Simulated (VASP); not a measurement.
# MoSe2 (P6_3/mmc) in VASP: notebook

The runs below take MoSe2 through dielectric tensor, optical spectrum, density of states, G0W0 quasiparticle levels, with PBE.

Program: VASP 6.6.1. These are calculated values, not measurements. Logs are shortened: lines on timing, memory, paths and dates and some standing lists are left out, and cuts for length are marked.

## 1. Starting point

It takes space group P6_3/mmc (No. 194, hexagonal). Conventional cell: a = 3.279 Å, b = 3.279 Å, c = 12.725 Å, α = 90.00°, β = 90.00°, γ = 120.00°. Around Mo (site symmetry -6m2) lie 6 Se at 2.53 Å. Around Se (site symmetry 3m) lie 3 Mo at 2.53 Å.

## 2. Dielectric tensor, PBE

The input, INCAR:

```
SYSTEM = MoSe2
PREC     = Accurate       ! precision mode
ENCUT    = 520            ! plane-wave cutoff, eV
EDIFF    = 1E-8           ! SCF threshold, eV
ISMEAR   = 0              ! smearing method
SIGMA    = 0.03           ! smearing width, eV
LREAL    = .False.        ! projectors in reciprocal space
LASPH    = .True.         ! aspherical terms in the spheres
NELM     = 80             ! most SCF steps
ALGO     = Fast           ! electronic algorithm
ISIF     = 2              ! what is computed and relaxed
LWAVE    = .False.        ! write WAVECAR
LCHARG   = .False.        ! write CHGCAR
GGA      = PE             ! functional
LEPSILON = .True.         ! dielectric tensor by DFPT
KPAR     = 4
```

The input, KPOINTS:

```
regular mesh
0
Gamma
  12 12 3
  0 0 0
```

The input, POSCAR:

```
MoSe2                                   
1.0
    3.2786626285      0.0000000000      0.0000000000
   -1.6393313142      2.8394051267      0.0000000000
    0.0000000000      0.0000000000     12.7250115930
  Mo              Se            
     2     4
Direct
     0.3333333332999970    0.6666666667000030    0.2500000000000000
     0.6666666667000030    0.3333333332999970    0.7500000000000000
     0.3333333332999970    0.6666666667000030    0.6183309793776672
     0.6666666667000030    0.3333333332999970    0.1183309793776672
     0.3333333332999970    0.6666666667000030    0.8816690206223328
     0.6666666667000030    0.3333333332999970    0.3816690206223328
```

Potentials or basis: VASP PAW PBE potentials, release 64 (Mo_sv, Se).

The run is started by

```
cat potpaw_PBE.64/Mo_sv/POTCAR potpaw_PBE.64/Se/POTCAR > POTCAR
mpirun -np 4 vasp_std > vasp.out
```

OUTCAR:

```text
SYSTEM = MoSe2
   PREC = Accurate
   ENCUT = 520
   EDIFF = 1E-8
   ISMEAR = 0
   LREAL = .False.
   LASPH = .True.
   NELM = 80
   ISIF = 2
   GGA = PE
   LEPSILON = .True.

 ion  position               nearest neighbor table
   1  0.333  0.667  0.250-   4 2.53   6 2.53   4 2.53   6 2.53   4 2.53   6 2.53
   2  0.667  0.333  0.750-   3 2.53   5 2.53   3 2.53   5 2.53   3 2.53   5 2.53
   3  0.333  0.667  0.618-   2 2.53   2 2.53   2 2.53
   4  0.667  0.333  0.118-   1 2.53   1 2.53   1 2.53
   5  0.333  0.667  0.882-   2 2.53   2 2.53   2 2.53
   6  0.667  0.333  0.382-   1 2.53   1 2.53   1 2.53

  LATTYP: Found a hexagonal cell.
 ALAT       =     3.2786626285
 C/A-ratio  =     3.8811591905

  Lattice vectors:

 A1 = (   3.2786626285,   0.0000000000,   0.0000000000)
 A2 = (  -1.6393313142,   2.8394051267,   0.0000000000)
 A3 = (   0.0000000000,   0.0000000000,  12.7250115930)

Analysis of symmetry for initial positions (statically):
=====================================================================
 Subroutine PRICEL returns:
 Original cell was already a primitive cell.

 Routine SETGRP: Setting up the symmetry group for a
 hexagonal supercell.

 Subroutine GETGRP returns: Found 24 space group operations
 (whereof 12 operations were pure point group operations)
 out of a pool of 24 trial point group operations.

The static configuration has the point symmetry D_3d.
 The point group associated with its full space group is D_6h.

Analysis of symmetry for dynamics (positions and initial velocities):
=====================================================================
 Subroutine PRICEL returns:
 Original cell was already a primitive cell.

 Routine SETGRP: Setting up the symmetry group for a
 hexagonal supercell.

 Subroutine GETGRP returns: Found 24 space group operations
 (whereof 12 operations were pure point group operations)
 out of a pool of 24 trial point group operations.

The dynamic configuration has the point symmetry D_3d.
 The point group associated with its full space group is D_6h.

 Subroutine INISYM returns: Found 24 space group operations
 (whereof 12 operations are pure point group operations),
 and found     1 'primitive' translations

----------------------------------------------------------------------------------------

                                     Primitive cell

  volume of cell :     118.4629

  direct lattice vectors                    reciprocal lattice vectors
     3.278662628  0.000000000  0.000000000     0.305002409  0.176093223  0.000000000
    -1.639331314  2.839405127  0.000000000     0.000000000  0.352186446  0.000000000
     0.000000000  0.000000000 12.725011593     0.000000000  0.000000000  0.078585390

  length of vectors
     3.278662628  3.278662628 12.725011593     0.352186446  0.352186446  0.078585390

  position of ions in fractional coordinates (direct lattice)
     0.333333333  0.666666667  0.250000000
     0.666666667  0.333333333  0.750000000
     0.333333333  0.666666667  0.618330979
     0.666666667  0.333333333  0.118330979
     0.333333333  0.666666667  0.881669021
     0.666666667  0.333333333  0.381669021

  ion indices of the primitive-cell ions
   primitive index   ion index
                 1           1
                 2           2
                 3           3
                 4           4
                 5           5
                 6           6

----------------------------------------------------------------------------------------

 KPOINTS: regular mesh

Automatic generation of k-mesh.
 Grid dimensions read from file:
 generate k-points for:   12   12    3

 Generating k-lattice:
[... 100 lines left out ...]

--------------------------------------- Ionic step        1  -------------------------------------------

 number of electron      52.0000005 magnetization

 E-fermi :   6.9938     XC(G=0): -10.8319

 val. band max:        6.7251409636   @ k =   0.0000   0.0000   0.0000
 cond. band min:       7.4883997934   @ k =   0.1667   0.1667   0.0000
 fundamental gap:      0.7632588298
 Fermi energy:         6.9938170458

 k-point     1 :       0.0000    0.0000    0.0000
  band No.  band energies     occupation
      1     -54.4807      2.00000
      2     -54.4807      2.00000
      3     -28.6506      2.00000
      4     -28.6505      2.00000
      5     -28.4532      2.00000
      6     -28.4532      2.00000
[... 805 lines left out ...]
     30       8.4631      0.00000
     31       9.3703      0.00000

 [... further k-points ...]

  FORCE on cell =-STRESS in cart. coord.  units (eV):
  Direction    XX          YY          ZZ          XY          YZ          ZX
  --------------------------------------------------------------------------------------
  -------------------------------------------------------------------------------------
  Total        2.9278123      2.9278123      2.9766242      0.0000000      0.0000000      0.0000000
  in kB       39.5978437     39.5978437     40.2580102      0.0000000      0.0000000      0.0000000
  external PRESSURE =      39.8178992 kB  Pullay stress =       0.0000000 kB

 VOLUME and BASIS-vectors are now :
 -----------------------------------------------------------------------------
  energy-cutoff  :      520.00
  volume of cell :      118.46
      direct lattice vectors                 reciprocal lattice vectors
     3.278662628  0.000000000  0.000000000     0.305002409  0.176093223  0.000000000
    -1.639331314  2.839405127  0.000000000     0.000000000  0.352186446  0.000000000
     0.000000000  0.000000000 12.725011593     0.000000000  0.000000000  0.078585390

 POSITION                                       TOTAL-FORCE (eV/Angst)
 -----------------------------------------------------------------------------------
     -0.00000      1.89294      3.18125         0.000000     -0.000000      0.000000
      1.63933      0.94647      9.54376        -0.000000      0.000000      0.000000
     -0.00000      1.89294      7.86827         0.000000      0.000000      0.000294
      1.63933      0.94647      1.50576         0.000000      0.000000      0.000294
     -0.00000      1.89294     11.21925        -0.000000      0.000000     -0.000294
      1.63933      0.94647      4.85674        -0.000000     -0.000000     -0.000294
 -----------------------------------------------------------------------------------
    total drift:                               -0.000000      0.000000     -0.000000

  FREE ENERGIE OF THE ION-ELECTRON SYSTEM (eV)
  ---------------------------------------------------
  free  energy   TOTEN  =       -39.8106560864 eV

  energy  without entropy=      -39.8106560864  energy(sigma->0) =      -39.81065609

 HEAD OF MICROSCOPIC STATIC DIELECTRIC TENSOR (INDEPENDENT PARTICLE, excluding Hartree and local field effects)
 ------------------------------------------------------
          17.887330     0.000000    -0.000000
           0.000000    17.887330     0.000000
           0.000000     0.000000    12.402928
 ------------------------------------------------------

 Free energy of the ion-electron system (eV)
  ---------------------------------------------------
  ---------------------------------------------------
  free energy    TOTEN  =        -5.65100671 eV

  energy without entropy =       -5.65100671

------------------------ aborting loop because EDIFF is reached ----------------------------------------

--------------------------------------- Ionic step        2  -------------------------------------------

------------------------ aborting loop because EDIFF is reached ----------------------------------------

--------------------------------------- Ionic step        3  -------------------------------------------

 Free energy of the ion-electron system (eV)
  ---------------------------------------------------
  ---------------------------------------------------
  free energy    TOTEN  =        -2.76145132 eV

  energy without entropy =       -2.76145132

------------------------ aborting loop because EDIFF is reached ----------------------------------------

 PIEZOELECTRIC TENSOR FIELD DIRECTION 3  (e Angst)
 -----------------------------------------------------------------------------
     0.00087 -0.00000  0.00000           (  0.00003  0.00000  0.00000)
     0.00000  0.00087  0.00000           (  0.00000  0.00003  0.00000)
     0.00000  0.00000 -0.00857           (  0.00000  0.00000  0.00002)

 PIEZOELECTRIC TENSOR FIELD DIRECTION 3  (C/m^2)
 -----------------------------------------------------------------------------
     0.00012 -0.00000  0.00000
     0.00000  0.00012  0.00000
     0.00000  0.00000 -0.00116

 MACROSCOPIC STATIC DIELECTRIC TENSOR (including local field effects in DFT)
 ------------------------------------------------------
          17.091617     0.000000    -0.000000
           0.000000    17.091617     0.000000
           0.000000     0.000000     8.950952
 ------------------------------------------------------

 PIEZOELECTRIC TENSOR (including local field effects)  for field in x, y, z        (e  Angst)
          XX          YY          ZZ          XY          YZ          ZX
  --------------------------------------------------------------------------------
  x     0.00000     0.00000     0.00000     0.00000     0.00000     0.00000
  y     0.00000     0.00000     0.00000     0.00000     0.00000     0.00000
  z     0.00000     0.00000     0.00000     0.00000     0.00000     0.00000

 PIEZOELECTRIC TENSOR (including local field effects)  for field in x, y, z        (C/m^2)
          XX          YY          ZZ          XY          YZ          ZX
  --------------------------------------------------------------------------------
  x     0.00000     0.00000     0.00000     0.00000     0.00000     0.00000
  y     0.00000     0.00000     0.00000     0.00000     0.00000     0.00000
  z     0.00000     0.00000     0.00000     0.00000     0.00000     0.00000

 BORN EFFECTIVE CHARGES (including local field effects) (in |e|, cummulative output)
 ---------------------------------------------------------------------------------
 ion    1
    1    -1.79478    -0.00000     0.00000
    2    -0.00000    -1.79478     0.00000
    3    -0.00000     0.00000    -1.10569
 ion    2
    1    -1.79478    -0.00000     0.00000
    2    -0.00000    -1.79478     0.00000
    3    -0.00000     0.00000    -1.10569
 ion    3
    1     0.89739     0.00000    -0.00000
    2     0.00000     0.89739    -0.00000
    3     0.00000     0.00000     0.55284
 ion    4
    1     0.89739     0.00000     0.00000
    2     0.00000     0.89739     0.00000
    3    -0.00000    -0.00000     0.55284
 ion    5
    1     0.89739     0.00000     0.00000
    2     0.00000     0.89739     0.00000
    3    -0.00000     0.00000     0.55284
 ion    6
    1     0.89739     0.00000    -0.00000
    2     0.00000     0.89739    -0.00000
    3     0.00000     0.00000     0.55284
```

Wall time 8 min (4 MPI ranks of Intel Xeon Platinum 8488C (Sapphire Rapids), shared host); peak memory 0.78 GiB.

Results:

- Band gap on the k mesh: 0.76 eV, indirect (least direct gap 1.46 eV)
- Electronic dielectric tensor (diagonal): 17.09, 17.09, 8.95
- Born charges (mean of the diagonal): Mo -1.57; Se +0.78 e

Electronic dielectric tensor:
```
17.09  0.00  0.00
 0.00 17.09  0.00
 0.00  0.00  8.95
```

Born effective charge tensors (e):
atom 1, Mo
```
-1.79  0.00  0.00
 0.00 -1.79  0.00
 0.00  0.00 -1.11
```
atom 2, Mo
```
-1.79  0.00  0.00
 0.00 -1.79  0.00
 0.00  0.00 -1.11
```
atom 3, Se
```
0.90 0.00 0.00
0.00 0.90 0.00
0.00 0.00 0.55
```
atom 4, Se
```
0.90 0.00 0.00
0.00 0.90 0.00
0.00 0.00 0.55
```
atom 5, Se
```
0.90 0.00 0.00
0.00 0.90 0.00
0.00 0.00 0.55
```
atom 6, Se
```
0.90 0.00 0.00
0.00 0.90 0.00
0.00 0.00 0.55
```

Caveat: an odd mesh through Γ misses points on the zone boundary, where band edges often lie; this functional lacks dispersion, which binds the layers, so the pressure and a relaxed spacing across them are unreliable.

(Part 1 of 3 ends here.)
